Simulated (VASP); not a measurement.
# GaN (R3m) in VASP: a series of runs, part 2 of 2

VASP 6.6.1.

## 4. Dielectric tensor, r2SCAN (epitaxial 111 strain +4.0%)

File INCAR:

```
ALGO = Normal
EDIFF = 1E-8
ENCUT = 520
ISIF = 2
ISMEAR = 0
LASPH = T
LCALCEPS = T
LCHARG = F
LMIXTAU = T
LREAL = F
LWAVE = F
METAGGA = R2SCAN
NELM = 100
PREC = Accurate
SIGMA = 0.01
```

File KPOINTS:

```
k-points
0
Gamma
  8 8 8
```

File POSCAR:

```
GaN
1.0
   -0.0841429794      2.2547676633      2.2547676633
    2.2547676633     -0.0841429794      2.2547676633
    2.2547676633      2.2547676633     -0.0841429794
Ga N
1 1
Direct
   -0.0022964890     -0.0022964890     -0.0022964890
    0.2522964890      0.2522964890      0.2522964890
```

Potentials or basis: VASP PAW PBE potentials, release 64 (Ga_d, N).

Run with:

```console
$ cat potpaw_PBE.64/Ga_d/POTCAR potpaw_PBE.64/N/POTCAR > POTCAR
$ mpirun -np 1 vasp_std > vasp.out
```

OUTCAR:

```text
EDIFF = 1E-8
   ENCUT = 520
   ISIF = 2
   ISMEAR = 0
   LASPH = T
   LREAL = F
   METAGGA = R2SCAN
   NELM = 100
   PREC = Accurate

 ion  position               nearest neighbor table
   1  0.998  0.998  0.998-   2 1.95   2 2.00   2 2.00   2 2.00
   2  0.252  0.252  0.252-   1 1.95   1 2.00   1 2.00   1 2.00

  LATTYP: Found a trigonal (rhomboedric) cell.
 ALAT       =     3.1898329850
 COS(alpha) =     0.4623602495

  Lattice vectors:

 A1 = (  -0.0841429794,   2.2547676633,   2.2547676633)
 A2 = (   2.2547676633,  -0.0841429794,   2.2547676633)
 A3 = (   2.2547676633,   2.2547676633,  -0.0841429794)

Analysis of symmetry for initial positions (statically):
=====================================================================
 Subroutine PRICEL returns:
 Original cell was already a primitive cell.

 Routine SETGRP: Setting up the symmetry group for a
 trigonal (rhombohedral) supercell.

[... 577 lines left out ...]
  y     0.07417    -0.10077     0.07417     0.02619     0.02622    -1.54698
  z     0.07417     0.07417    -0.10077    -1.54698     0.02619     0.02622

 PIEZOELECTRIC TENSOR (including local field effects) (C/m^2)
          XX          YY          ZZ          XY          YZ          ZX
  --------------------------------------------------------------------------------
  x    -0.06669     0.04909     0.04909     0.01735    -1.02380     0.01733
  y     0.04909    -0.06669     0.04909     0.01733     0.01735    -1.02380
  z     0.04909     0.04909    -0.06669    -1.02380     0.01733     0.01735

 BORN EFFECTIVE CHARGES (including local field effects) (in |e|, cummulative output)
 ---------------------------------------------------------------------------------
 ion    1
    1     2.70514    -0.03999    -0.03999
    2    -0.03999     2.70514    -0.03999
    3    -0.03999    -0.03999     2.70514
 ion    2
    1    -2.70514     0.03999     0.03999
    2     0.03999    -2.70514     0.03999
    3     0.03999     0.03999    -2.70514

  FORCE on cell =-STRESS in cart. coord.  units (eV):
  Direction    XX          YY          ZZ          XY          YZ          ZX
  --------------------------------------------------------------------------------------
  -------------------------------------------------------------------------------------
  Total       -1.4564729     -1.4564729     -1.4564729      0.8033349      0.8033349      0.8033349
  in kB      -96.3904380    -96.3904380    -96.3904380     53.1652898     53.1652898     53.1652898
  external PRESSURE =     -96.3904380 kB  Pullay stress =       0.0000000 kB

 VOLUME and BASIS-vectors are now :
 -----------------------------------------------------------------------------
  energy-cutoff  :      520.00
  volume of cell :       24.21
      direct lattice vectors                 reciprocal lattice vectors
    -0.084142979  2.254767663  2.254767663    -0.209710090  0.217839377  0.217839377
     2.254767663 -0.084142979  2.254767663     0.217839377 -0.209710090  0.217839377
     2.254767663  2.254767663 -0.084142979     0.217839377  0.217839377 -0.209710090

 POSITION                                       TOTAL-FORCE (eV/Angst)
 -----------------------------------------------------------------------------------
      4.41523      4.41523      4.41523        -0.011089     -0.011089     -0.011089
      1.11651      1.11651      1.11651         0.011089      0.011089      0.011089
 -----------------------------------------------------------------------------------
    total drift:                               -0.001812     -0.001812     -0.001813

  FREE ENERGIE OF THE ION-ELECTRON SYSTEM (eV)
  ---------------------------------------------------
  free  energy   TOTEN  =       -21.8106400399 eV

  energy  without entropy=      -21.8106400399  energy(sigma->0) =      -21.81064004
```

OSZICAR:

```text
N       E                     dE             d eps       ncg     rms          rms(c)
DAV:   1     0.808415354621E+02    0.80842E+02   -0.99609E+03  1783   0.255E+03
DAV:   2    -0.186652000771E+02   -0.99507E+02   -0.94232E+02  1883   0.374E+02
DAV:   3    -0.265310420392E+02   -0.78658E+01   -0.78154E+01  1930   0.934E+01
[... 13 lines left out ...]
DMP:  14    -0.218106399758E+02   -0.35056E-07   -0.27514E-07  1950   0.289E-07   0.767E-07
DMP:  15    -0.218106400009E+02   -0.25109E-07   -0.18966E-07  1950   0.196E-07   0.535E-07
DMP:  16    -0.218106400189E+02   -0.18054E-07   -0.13585E-07  1950   0.141E-07   0.382E-07
DMP:  17    -0.218106400314E+02   -0.12497E-07   -0.99477E-08  1950   0.103E-07   0.281E-07
DMP:  18    -0.218106400399E+02   -0.84178E-08   -0.73410E-08  1950   0.751E-08   0.209E-07
   1 F= -.21810640E+02 E0= -.21810640E+02  d E =-.993297E-12
```

stdout:

```text
POSCAR found type information on POSCAR GaN
 POSCAR found :  2 types and       2 ions
 scaLAPACK will be used
 -----------------------------------------------------------------------------
[... 111 lines left out ...]
 p_tot=(  0.553E+01  0.553E+01  0.553E+01 )
dp_tot=( -0.196E-03  0.619E-02 -0.196E-03 )  diag[e(oo)]=(    ---    5.62495    ---   )
 p_tot=(  0.553E+01  0.553E+01  0.553E+01 )
dp_tot=( -0.200E-03  0.626E-02 -0.200E-03 )  diag[e(oo)]=(    ---    5.67564    ---   )
 p_tot=(  0.553E+01  0.553E+01  0.553E+01 )
dp_tot=( -0.202E-03  0.630E-02 -0.202E-03 )  diag[e(oo)]=(    ---    5.70755    ---   )
 p_tot=(  0.553E+01  0.553E+01  0.553E+01 )
dp_tot=( -0.202E-03  0.632E-02 -0.202E-03 )  diag[ [...]
```

Run time: 14 min. Hardware: 1 thread of Intel Xeon 6975P-C (Granite Rapids), shared host; peak memory 0.32 GiB.

What came out:

```yaml
Band_gap_on_the_k_mesh: 1.49 eV
Electronic_dielectric_tensor_diagonal: 5.79
Born_charges_mean_of_the_diagonal: Ga +2.71; N -2.71 e
```

Electronic dielectric tensor:
```
 5.79 -0.15 -0.15
-0.15  5.79 -0.15
-0.15 -0.15  5.79
```

Born effective charge tensors (e):
atom 1, Ga
```
 2.71 -0.04 -0.04
-0.04  2.71 -0.04
-0.04 -0.04  2.71
```
atom 2, N
```
-2.71  0.04  0.04
 0.04 -2.71  0.04
 0.04  0.04 -2.71
```

Dipole moments of the cell (e·Å, modulo the quantum; the electronic one includes what the last applied field induces): ionic 5.450, 5.450, 5.450; electronic 0.075, 0.075, 0.082

Caveat: the cell differs from its parent crystal (epitaxial 111 strain +4.0%); the PAW data sets were made with another functional, which shifts forces and pressure a little.

## 5. Overview

```tsv
cell	gap on the mesh (eV)
a = 3.184 Å, angles 61.2°, 2 atoms	1.82
a = 3.187 Å, angles 61.9°, 2 atoms	1.65
a = 3.190 Å, angles 62.5°, 2 atoms	1.49
```

Alike in all rows: task dielectric tensor; level r2SCAN; potentials or basis VASP PAW PBE potentials, release 64 (Ga_d, N); no spin polarisation; k mesh 8 × 8 × 8; cutoff (eV) 520; smearing gaussian 0.01 eV.

Caveats: the PAW data sets were made with another functional, which shifts forces and pressure a little.

Total energies depend on the potentials used, so only differences within one code and one set of settings carry meaning.

Follow-up:

The output of one of the VASP runs behind these results (GaN, r2SCAN, 8×8×8 mesh) holds a warning:

```
One or more components of EFIELD_PEAD are too large for comfort. In
all probability, you are too near to the onset of Zener tunneling.
Possible SOLUTIONS:
) Choose a smaller electric field.
) Use a less dense grid of k-points.
```

The finite field is too strong for this gap and k mesh. Near the onset of Zener tunnelling the polarised state is no longer stable, and the response needn't be linear. A weaker field also needs a tight EDIFF, as the signal shrinks with it.

So the calculation was run again with this line in the INCAR, and nothing else changed:

```
EFIELD_PEAD = 0.002 0.002 0.002
```

The warning no longer appears.

|  | first run | second run |
| --- | --- | --- |
| electronic dielectric constant, mean of the diagonal | 5.79 | 5.71 |
| largest Born charge in size, mean of the diagonal (e) | 2.71 | 2.74 |

With the change the dielectric constant falls by 0.08 (1.4 %) and the largest Born charge rises by 0.03 e. The weaker field's signal is nearer the noise of the electronic convergence, so the difference is a guide to the uncertainty rather than a correction.

Both runs used VASP 6.6.1, the later one in a build with local bug fixes that don't change this comparison. The second took 17 min on one core of an Intel Xeon Platinum 8375C, on a shared host.
